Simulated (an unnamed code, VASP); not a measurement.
# GaN in two plane-wave programs, part 2 of 3

One calculation is typed for both programs; each brings its own data sets. How far apart do they land? The cell is taken from a series of runs on this material, whose earlier steps may have relaxed, scaled, displaced or heated it; both programs get it as it stands.

VASP 6.6.1 and the unnamed code.

So far: Starting point; the unnamed code: zone-centre phonons, PBE, pair 1.

## 3. VASP: zone-centre phonons, PBE, pair 1

Level of this step: PBE; plane waves and PAW (Ga_d, N) (VASP).

The same cell, functional and mesh now go to VASP, with its own data sets.

Lines of VASP's logs that name or quote its potential files are left out.

Input file INCAR:

```
SYSTEM = GaN
PREC = Accurate
ENCUT = 600
EDIFF = 1E-08
NELM = 120
ISMEAR = 0
SIGMA = 0.01
LREAL = .FALSE.
ALGO = Normal
GGA = PE
NBANDS = 15
LORBIT = 11
LWAVE = .FALSE.
LCHARG = .FALSE.
ISIF = 2
LDIPOL = .TRUE.
IDIPOL = 3
DIPOL = 0.5 0.5 0.42
LVHAR = .TRUE.
IBRION = 8
LASPH = .TRUE.
GGA_COMPAT = .FALSE.
EFERMI = MIDGAP
NELMDL = -8
KPAR = 2
```

Input file POSCAR:

```
GaN
1.0
    3.2121250345      0.0000000000      0.0000000000
   -1.6060625173      2.7261462424      0.0000000000
    0.0000000000      0.0000000000     23.8000000000
Ga N
1 1
Direct
    0.3318480681      0.6636961362      0.4201680672
    0.6681519319      0.3363038638      0.4201680672
```

Input file KPOINTS:

```
Automatic mesh
0
Gamma
9 9 1
0 0 0
```

The projector-augmented-wave data sets are Ga_d and N (PBE family, release 64).

Started as:

```bash
> mpirun -np 2 vasp_std
```

Numbers of over 12 decimals in the logs are rounded to 6 here.

The log of the run:

```text
[banner, memory and clock lines left out]
running    2 mpi-ranks, on    1 nodes
 distrk:  each k-point on    1 cores,    2 groups
 distr:  one band on    1 cores,    1 groups

 POSCAR found type information on POSCAR GaN
 POSCAR found :  2 types and       2 ions
 LDA part: xc-table for (Slater+PW92), standard interpolation
 POSCAR, INCAR and KPOINTS ok, starting setup
 FFT: planning ... GRIDC
 FFT: planning ... GRID_SOFT
 FFT: planning ... GRID
 WAVECAR not read
 entering main loop
       N       E                     dE             d eps       ncg     rms          rms(c)
DAV:   1     0.122814045045E+03    0.12281E+03   -0.81264E+03   758   0.107E+03
DAV:   2     0.732467074852E+01   -0.11549E+03   -0.10583E+03   998   0.234E+02
DAV:   3    -0.134190918467E+02   -0.20744E+02   -0.20506E+02   879   0.938E+01
DAV:   4    -0.144183912987E+02   -0.99930E+00   -0.99819E+00   995   0.265E+01
DAV:   5    -0.144325953951E+02   -0.14204E-01   -0.14190E-01   962   0.248E+00
DAV:   6    -0.144329997410E+02   -0.40435E-03   -0.40434E-03  1048   0.436E-01
DAV:   7    -0.144330037777E+02   -0.40367E-05   -0.40367E-05   998   0.458E-02
DAV:   8    -0.144330040020E+02   -0.22435E-06   -0.22439E-06  1134   0.946E-03    0.899E+00
DAV:   9    -0.114605092111E+02    0.29725E+01   -0.11117E+01  1175   0.511E+01    0.296E+00
DAV:  10    -0.115093459533E+02   -0.48837E-01   -0.10324E+00   967   0.914E+00    0.225E+00
DAV:  11    -0.114768845944E+02    0.32461E-01   -0.37808E-01  1035   0.108E+01    0.124E+00
DAV:  12    -0.114434685572E+02    0.33416E-01   -0.18442E-01  1268   0.750E+00    0.400E-01
DAV:  13    -0.114447527036E+02   -0.12841E-02   -0.11933E-02   813   0.893E-01    0.424E-01
DAV:  14    -0.114467727981E+02   -0.20201E-02   -0.68823E-03  1100   0.132E+00    0.403E-01
[...]
DAV:  25    -0.114415114164E+02   -0.12130E-04   -0.13947E-05  1001   0.619E-02    0.582E-03
DAV:  26    -0.114415137135E+02   -0.22971E-05   -0.17197E-06   932   0.147E-02    0.548E-03
DAV:  27    -0.114415140624E+02   -0.34891E-06   -0.20037E-06   983   0.219E-02    0.654E-04
DAV:  28    -0.114415143201E+02   -0.25768E-06   -0.25274E-07   911   0.389E-03    0.215E-04
DAV:  29    -0.114415144589E+02   -0.13885E-06   -0.14093E-08   875   0.105E-03    0.254E-04
DAV:  30    -0.114415144947E+02   -0.35741E-07   -0.17885E-09   676   0.576E-04    0.155E-04
DAV:  31    -0.114415145065E+02   -0.11850E-07   -0.10172E-09   718   0.251E-04    0.150E-04
DAV:  32    -0.114415145150E+02   -0.85265E-08   -0.33091E-10   634   0.321E-04
   1 F= -.11441515E+02 E0= -.11441515E+02  d E =0.000000E+00
 Linear response reoptimize wavefunctions to high precision
DAV:   1    -0.114415145168E+02   -0.17435E-08   -0.80570E-11   704   0.121E-04
DAV:   2    -0.114415145167E+02    0.58208E-10   -0.42369E-12   683   0.598E-05
 Linear response DOF=           6
 Linear response progress:
  Degree of freedom:   1/  6
       N       E                     dE             d eps       ncg     rms          rms(c)
RMM:   1    -0.167256669339E+00   -0.16726E+00    0.16107E-02  1610   0.822E+00
RMM:   2    -0.162214718027E+00    0.50420E-02   -0.43449E-02  2228   0.162E+00    0.827E-02
RMM:   3    -0.162105399458E+00    0.10932E-03   -0.26839E-03  2387   0.416E-01    0.490E-02
RMM:   4    -0.161767010843E+00    0.33839E-03   -0.22449E-04  2526   0.137E-01    0.667E-03
RMM:   5    -0.161748311130E+00    0.18700E-04   -0.26579E-05  2616   0.435E-02    0.349E-03
RMM:   6    -0.161741959041E+00    0.63521E-05   -0.45249E-06  2525   0.173E-02    0.781E-04
RMM:   7    -0.161741552828E+00    0.40621E-06   -0.99827E-07  2656   0.687E-03    0.457E-04
RMM:   8    -0.161741768980E+00   -0.21615E-06   -0.25135E-07  2526   0.317E-03    0.138E-04
RMM:   9    -0.161741455231E+00    0.31375E-06   -0.12630E-07  2572   0.143E-03    0.384E-05
RMM:  10    -0.161741196572E+00    0.25866E-06   -0.44960E-08  2581   0.710E-04    0.176E-05
RMM:  11    -0.161741149412E+00    0.47160E-07   -0.85555E-10  2630   0.372E-04    0.104E-05
RMM:  12    -0.161741131951E+00    0.17461E-07    0.15797E-08  2610   0.217E-04    0.651E-06
RMM:  13    -0.161741094562E+00    0.37390E-07    0.26592E-08  2443   0.136E-04    0.223E-06
RMM:  14    -0.161741090112E+00    0.44498E-08    0.34088E-08  2545   0.928E-05    0.252E-06
 first order change of Fermi-energy   0.27195E-03
 force on displaced ion       1 direction 1 : -22.943   0.004   0.000
 Linear response progress:
  Degree of freedom:   2/  6
       N       E                     dE             d eps       ncg     rms          rms(c)
RMM:   1    -0.166812574632E+00   -0.16681E+00    0.26601E-02   981   0.819E+00
RMM:   2    -0.161699805383E+00    0.51128E-02   -0.41921E-02  1367   0.161E+00    0.830E-02
RMM:   3    -0.161731626170E+00   -0.31821E-04   -0.31372E-03  1477   0.424E-01    0.482E-02
RMM:   4    -0.161396863490E+00    0.33476E-03   -0.24312E-04  1529   0.138E-01    0.749E-03
RMM:   5    -0.161367283696E+00    0.29580E-04   -0.23764E-05  1576   0.447E-02    0.335E-03
RMM:   6    -0.161364538809E+00    0.27449E-05   -0.53928E-06  1561   0.173E-02    0.737E-04
RMM:   7    -0.161363850479E+00    0.68833E-06   -0.81815E-07  1626   0.684E-03    0.413E-04
RMM:   8    -0.161364279367E+00   -0.42889E-06   -0.19634E-07  1574   0.289E-03    0.930E-05
RMM:   9    -0.161364270507E+00    0.88599E-08   -0.32673E-08  1575   0.132E-03    0.308E-05
[...]
RMM:  13    -0.167814222970E+00    0.87110E-05   -0.26014E-07  1583   0.122E-03    0.742E-05
RMM:  14    -0.167813832495E+00    0.39048E-06   -0.12894E-07  1590   0.438E-04    0.904E-05
RMM:  15    -0.167812240733E+00    0.15918E-05    0.15327E-07  1587   0.414E-04    0.159E-05
RMM:  16    -0.167812696001E+00   -0.45527E-06    0.19094E-07  1588   0.170E-04    0.135E-05
RMM:  17    -0.167813528885E+00   -0.83288E-06    0.15801E-07  1539   0.168E-04    0.139E-05
RMM:  18    -0.167814117808E+00   -0.58892E-06    0.12793E-07  1521   0.988E-05    0.806E-06
RMM:  19    -0.167814568764E+00   -0.45096E-06    0.92253E-08  1575   0.784E-05    0.336E-06
RMM:  20    -0.167814589881E+00   -0.21116E-07    0.68357E-08  1558   0.523E-05    0.176E-06
RMM:  21    -0.167814601401E+00   -0.11520E-07    0.49120E-08  1545   0.429E-05    0.103E-06
RMM:  22    -0.167814604097E+00   -0.26960E-08    0.35599E-08  1494   0.389E-05    0.750E-07
 first order change of Fermi-energy   0.21048E+00
 force on displaced ion       1 direction 3 :  -0.000   0.000   2.226
 Linear response progress:
  Degree of freedom:   4/  6
       N       E                     dE             d eps       ncg     rms          rms(c)
RMM:   1    -0.247180472325E+00   -0.24718E+00    0.67012E-02  2694   0.456E+00
RMM:   2    -0.230884571058E+00    0.16296E-01   -0.31228E-02  2159   0.137E+00    0.149E-01
RMM:   3    -0.232384606168E+00   -0.15000E-02   -0.39080E-03  2285   0.455E-01    0.780E-02
RMM:   4    -0.233931453919E+00   -0.15468E-02   -0.74290E-04  2255   0.200E-01    0.188E-02
RMM:   5    -0.233946898083E+00   -0.15444E-04   -0.44344E-05  2367   0.516E-02    0.427E-03
RMM:   6    -0.233941271588E+00    0.56265E-05   -0.45774E-06  2385   0.155E-02    0.170E-03
RMM:   7    -0.233920737607E+00    0.20534E-04   -0.42625E-07  2384   0.475E-03    0.415E-04
RMM:   8    -0.233931462781E+00   -0.10725E-04   -0.51594E-08  2441   0.180E-03    0.676E-05
RMM:   9    -0.233931095181E+00    0.36760E-06   -0.58849E-09  2481   0.574E-04    0.324E-05
RMM:  10    -0.233931769421E+00   -0.67424E-06   -0.85156E-10  2554   0.218E-04    0.541E-06
RMM:  11    -0.233931711850E+00    0.57570E-07   -0.16741E-09  2563   0.870E-05    0.300E-06
RMM:  12    -0.233931753807E+00   -0.41956E-07   -0.14445E-09  2522   0.510E-05    0.105E-06
RMM:  13    -0.233931737053E+00    0.16753E-07   -0.10702E-09  2586   0.396E-05    0.448E-07
RMM:  14    -0.233931739949E+00   -0.28957E-08   -0.20468E-09  2486   0.353E-05    0.301E-07
 first order change of Fermi-energy  -0.61832E-03
 force on displaced ion       2 direction 1 : -22.917   0.005   0.000
 Linear response progress:
  Degree of freedom:   5/  6
       N       E                     dE             d eps       ncg     rms          rms(c)
RMM:   1    -0.245233594158E+00   -0.24523E+00    0.82747E-02  1648   0.454E+00
RMM:   2    -0.230796801558E+00    0.14437E-01   -0.33925E-02  1307   0.141E+00    0.145E-01
RMM:   3    -0.232462533737E+00   -0.16657E-02   -0.53537E-03  1381   0.496E-01    0.784E-02
RMM:   4    -0.234130979685E+00   -0.16684E-02   -0.77141E-04  1367   0.206E-01    0.191E-02
RMM:   5    -0.234115393851E+00    0.15586E-04   -0.52259E-05  1457   0.536E-02    0.996E-03
RMM:   6    -0.234100812977E+00    0.14581E-04   -0.50573E-06  1494   0.188E-02    0.172E-03
RMM:   7    -0.234099249680E+00    0.15633E-05   -0.48517E-07  1533   0.479E-03    0.973E-04
RMM:   8    -0.234102703095E+00   -0.34534E-05   -0.91659E-08  1462   0.225E-03    0.134E-04
RMM:   9    -0.234101288631E+00    0.14145E-05   -0.12588E-08  1590   0.751E-04    0.756E-05
RMM:  10    -0.234101355862E+00   -0.67232E-07    0.14077E-10  1582   0.267E-04    0.259E-05
RMM:  11    -0.234101251520E+00    0.10434E-06   -0.16544E-09  1506   0.128E-04    0.748E-06
RMM:  12    -0.234101311443E+00   -0.59923E-07    0.56322E-10  1577   0.721E-05    0.535E-06
RMM:  13    -0.234101337117E+00   -0.25674E-07    0.13448E-09  1630   0.545E-05    0.397E-06
RMM:  14    -0.234101310954E+00    0.26163E-07    0.43104E-09  1526   0.523E-05    0.369E-06
RMM:  15    -0.234101296029E+00    0.14925E-07    0.16302E-09  1606   0.422E-05    0.139E-06
RMM:  16    -0.234101303076E+00   -0.70480E-08    0.59660E-09  1508   0.429E-05    0.689E-07
 first order change of Fermi-energy   0.92201E-02
 force on displaced ion       2 direction 2 :   0.000 -22.564   0.000
 Linear response progress:
  Degree of freedom:   6/  6
       N       E                     dE             d eps       ncg     rms          rms(c)
RMM:   1    -0.250986292528E+00   -0.25099E+00    0.10329E-01  1656   0.274E+00
RMM:   2    -0.251471843959E+00   -0.48555E-03   -0.58055E-03  1402   0.688E-01    0.113E-01
RMM:   3    -0.252525677138E+00   -0.10538E-02   -0.71729E-04  1377   0.181E-01    0.543E-02
RMM:   4    -0.253684587769E+00   -0.11589E-02   -0.17615E-04  1356   0.886E-02    0.118E-02
RMM:   5    -0.253906867609E+00   -0.22228E-03   -0.21421E-05  1590   0.325E-02    0.344E-03
RMM:   6    -0.253941058515E+00   -0.34191E-04   -0.11741E-06  1548   0.670E-03    0.182E-03
RMM:   7    -0.253994490766E+00   -0.53432E-04   -0.10170E-06  1529   0.414E-03    0.745E-04
RMM:   8    -0.254035757600E+00   -0.41267E-04   -0.18958E-06  1572   0.344E-03    0.547E-04
RMM:   9    -0.254041003948E+00   -0.52463E-05   -0.42421E-07  1536   0.169E-03    0.364E-04
RMM:  10    -0.254039866067E+00    0.11379E-05   -0.19395E-07  1542   0.929E-04    0.121E-04
RMM:  11    -0.254039203992E+00    0.66207E-06   -0.10357E-07  1624   0.643E-04    0.744E-05
RMM:  12    -0.254037009339E+00    0.21947E-05   -0.59611E-08  1661   0.468E-04    0.318E-05
RMM:  13    -0.254036832154E+00    0.17718E-06   -0.45541E-09  1624   0.185E-04    0.208E-05
RMM:  14    -0.254036869914E+00   -0.37759E-07   -0.44949E-09  1621   0.144E-04    0.822E-06
RMM:  15    -0.254037258702E+00   -0.38879E-06   -0.20068E-09  1623   0.938E-05    0.635E-06
RMM:  16    -0.254037719653E+00   -0.46095E-06   -0.16419E-09  1631   0.756E-05    0.561E-06
RMM:  17    -0.254038254842E+00   -0.53519E-06   -0.22990E-09  1585   0.597E-05    0.261E-06
RMM:  18    -0.254038504155E+00   -0.24931E-06   -0.35741E-09  1615   0.446E-05    0.131E-06
RMM:  19    -0.254038537081E+00   -0.32925E-07    0.31983E-09  1600   0.373E-05    0.746E-07
RMM:  20    -0.254038564807E+00   -0.27727E-07    0.39198E-09  1536   0.346E-05    0.282E-07
RMM:  21    -0.254038571171E+00   -0.63635E-08    0.11977E-08  1482   0.334E-05    0.122E-07
 first order change of Fermi-energy   0.88124E-01
 force on displaced ion       2 direction 3 :  -0.000   0.002  -5.466
 Linear response finished
```

From OUTCAR (step 3):

```text
ion  position               nearest neighbor table
   1  0.332  0.664  0.420-   2 1.83   2 1.84   2 1.84
   2  0.668  0.336  0.420-   1 1.83   1 1.84   1 1.84

  LATTYP: Found a base centered orthorhombic cell.
 ALAT       =     3.2121250345
 B/A-ratio  =     1.6974097914
 C/A-ratio  =     7.4094251452

 Subroutine GETGRP returns: Found  4 space group operations
 (whereof  2 operations were pure point group operations)

The static configuration has the point symmetry C_1h.
 The point group associated with its full space group is C_2v.

 Found     25 irreducible k-points:

   k-points           NKPTS =     25   k-points in BZ     NKDIM =     25   number of bands    NBANDS=     15

   dimension x,y,z NGX =    28 NGY =   28 NGZ =  192
   dimension x,y,z NGXF=    56 NGYF=   56 NGZF=  384

   ENCUT  =  600.0 eV  44.10 Ry    6.64 a.u.   6.42  6.32 47.53*2*pi/ulx,y,z

   NELECT =      18.0000    total number of electrons

 k-points in reciprocal lattice and weights: Automatic mesh
   0.00000000  0.00000000  0.00000000       0.012
   0.11111111 -0.00000000  0.00000000       0.049
   0.22222222  0.00000000  0.00000000       0.049
   0.33333333  0.00000000  0.00000000       0.049
   0.44444444  0.00000000  0.00000000       0.049
   0.00000000  0.11111111  0.00000000       0.025
   0.11111111  0.11111111  0.00000000       0.049
   0.22222222  0.11111111  0.00000000       0.049
   0.33333333  0.11111111  0.00000000       0.049
[...]
0.00000000  0.44444444  0.00000000       0.025
   0.11111111  0.44444444  0.00000000       0.025

 dipolmoment           0.000000      0.000000     -0.000000 electrons x Angstroem

 average (electrostatic) potential at core
       1 -72.8531       2 -71.1804

  Total        0.6362395      1.4438047     -0.0337623     -0.0000000      0.0000000      0.0000000
  in kB        4.8911692     11.0994247     -0.2595522     -0.0000000      0.0000000      0.0000000
  external PRESSURE =       5.2436806 kB  Pullay stress =       0.0000000 kB

  energy-cutoff  :      600.00
  volume of cell :      208.41
      direct lattice vectors                 reciprocal lattice vectors
     3.212125035  0.000000000  0.000000000     0.311320384  0.183409089  0.000000000
    -1.606062517  2.726146242  0.000000000     0.000000000  0.366818179  0.000000000
     0.000000000  0.000000000 23.800000000     0.000000000  0.000000000  0.042016807

 POSITION                                       TOTAL-FORCE (eV/Angst)
 -----------------------------------------------------------------------------------
     -0.00000      1.80933     10.00000        -0.000000      0.002808      0.000000
      1.60606      0.91681     10.00000         0.000000     -0.002808      0.000000
 -----------------------------------------------------------------------------------
    total drift:                                0.000003     -0.000540     -0.000115

 Eigenvectors and eigenvalues of the dynamical matrix
 ----------------------------------------------------

   1 f  =   21.919489 THz   137.724213 2PiTHz  731.155463 cm-1    90.651683 meV
             X         Y         Z           dx          dy          dz
     -0.000000  1.809333 10.000000    -0.409128    0.000000    0.000000
      1.606063  0.916814 10.000000     0.912477   -0.000000    0.000000

   2 f  =   21.748896 THz   136.652344 2PiTHz  725.465082 cm-1    89.946166 meV
             X         Y         Z           dx          dy          dz
     -0.000000  1.809333 10.000000    -0.000000   -0.409026   -0.000000
      1.606063  0.916814 10.000000     0.000000    0.912523    0.000000

   3 f  =    9.846590 THz    61.867951 2PiTHz  328.446893 cm-1    40.722206 meV
             X         Y         Z           dx          dy          dz
     -0.000000  1.809333 10.000000     0.000000    0.000000   -0.120116
      1.606063  0.916814 10.000000     0.000000    0.000000    0.992760

   4 f/i=    0.002152 THz     0.013523 2PiTHz    0.071792 cm-1     0.008901 meV
             X         Y         Z           dx          dy          dz
     -0.000000  1.809333 10.000000     0.000000   -0.912523    0.000000
      1.606063  0.916814 10.000000     0.000000   -0.409026    0.000000

   5 f/i=    0.004622 THz     0.029041 2PiTHz    0.154172 cm-1     0.019115 meV
             X         Y         Z           dx          dy          dz
     -0.000000  1.809333 10.000000    -0.912477   -0.000000    0.000000
      1.606063  0.916814 10.000000    -0.409128   -0.000000    0.000000

   6 f/i=    3.055406 THz    19.197685 2PiTHz  101.917388 cm-1    12.636140 meV
             X         Y         Z           dx          dy          dz
     -0.000000  1.809333 10.000000     0.000000    0.000000    0.992760
      1.606063  0.916814 10.000000     0.000000    0.000000    0.120116

 ELASTIC MODULI CONTR FROM IONIC RELAXATION (kBar)
 Direction    XX          YY          ZZ          XY          YZ          ZX
 --------------------------------------------------------------------------------
 XX         -97.9776    109.0373     -0.1385      0.0000     -0.0000      0.0000
 YY         109.0373   -121.3455      0.1541      0.0000      0.0000     -0.0000
 ZZ          -0.1385      0.1541     -0.0002     -0.0000     -0.0000      0.0000
 XY           0.0000      0.0000     -0.0000    -98.1664      0.0000     -0.0000
 YZ          -0.0000      0.0000     -0.0000      0.0000     -0.0009      0.0000
 ZX           0.0000     -0.0000      0.0000     -0.0000      0.0000     -0.0000
 --------------------------------------------------------------------------------

 vacuum level on the upper side and lower side of the slab         1.118         1.118
```

The gap is read on the k-mesh alone, so it is an upper bound where the band edges lie off the mesh. Energies printed during the response cycles are not total energies of the cell.

## 4. Comparison

Known differences besides the potentials themselves: fixed occupations in the unnamed code, narrow Gaussian smearing in VASP; the unnamed code cuts the interaction across the vacuum, VASP repeats the sheet with a dipole correction (LDIPOL); the cutoff is 420 eV in the unnamed code and 600 eV in VASP. Total energies have different zeros and are not compared.

The two programs side by side:

```tsv
quantity	unnamed code	VASP	difference
frequency 1 of the sorted lists (cm⁻¹)	0.0	-101.9	+101.9
```

That frequency is where the two lists differ most. Here are all the zone-centre modes by rising frequency (cm⁻¹; imaginary ones negative). Three are rigid translations and should lie at zero:

```tsv
program	modes
unnamed code	0.0, 0.0, 0.0, 275.7, 733.5, 739.2
VASP	-101.9, -0.2, -0.1, 328.4, 725.5, 731.2
```

Not compared: the zone-centre modes one by one (VASP has an acoustic mode far from zero). Where the cell holds vacuum, a pressure given here is an average over it and none of the material.

## Going back: the dipole correction in a response run

The input of VASP's phonon run in step 3 combines linear response (IBRION = 8) with the dipole correction (LDIPOL). VASP doesn't warn of that, but in this version the combination can spoil the modes that move atoms along the normal. The modes show it: a free slab can be moved in any direction at no cost, so three of them must be zero, yet only two lie within 10 cm⁻¹ of zero.

The rerun leaves the dipole correction out. Changes to INCAR:

```diff
-LDIPOL = .TRUE.
-IDIPOL = 3
-DIPOL = 0.5 0.5 0.42
-LVHAR = .TRUE.
-KPAR = 2
+KPAR = 4
```

KPAR shares the k points among the ranks. The runs of the test:

| run | LDIPOL |
| --- | --- |
| first run | on |
| rerun | off |
| finite displacements | on |

The modes in cm⁻¹, with imaginary ones negative and each column sorted, so that a row need not be the same vibration throughout:

| no. | first run | rerun | finite displacements | unnamed code, unchanged |
| --- | --- | --- | --- | --- |
| 1 | -101.9 | -0.2 | -0.1 | 0.0 |
| 2 | -0.2 | -0.1 | -0.1 | 0.0 |
| 3 | -0.1 | -0.1 | -0.1 | 0.0 |
| 4 | 328.4 | 275.1 | 278.6 | 275.7 |
| 5 | 725.5 | 725.5 | 725.6 | 733.5 |
| 6 | 731.2 | 731.2 | 731.4 | 739.2 |

Finite displacements (IBRION = 6) are an independent check, and do work with the dipole correction. Row by row, the rerun and that check differ by at most 3.6 cm⁻¹. Differences are taken before rounding. The first run was on 2 MPI ranks of Intel Xeon Platinum 8259CL at 2.50GHz (Skylake/Cascade Lake), shared host. The new runs used another build of VASP 6.6.1, on 4 MPI ranks of AMD EPYC (Zen 3) in a virtual machine, shared host.

Row by row, the first run and the rerun differ most at no. 1 (-101.9 against -0.2 cm⁻¹) and no. 4 (328.4 against 275.1 cm⁻¹). Row by row, the rerun and the unnamed code differ by at most 8.1 cm⁻¹. These values supersede the first ones. Other numbers and conclusions above still rest on the first settings, and may be off too.

(Continued in part 3 of 3.)

[Lines on the potential files, build, host, timing and source positions are cut from VASP's logs without a mark.]

[Logs are printed without paths, hosts, clocks, repeated set-up lines and the standing remarks that a program may print on its own settings, such as how far it seeks lower states.]

[Hosts, paths, dates, database ids (printed as entryN), source tags and the programs' standing remarks are cut or masked in the printed files.]

[VASP runs that did not converge can be left out without a line of their own.]
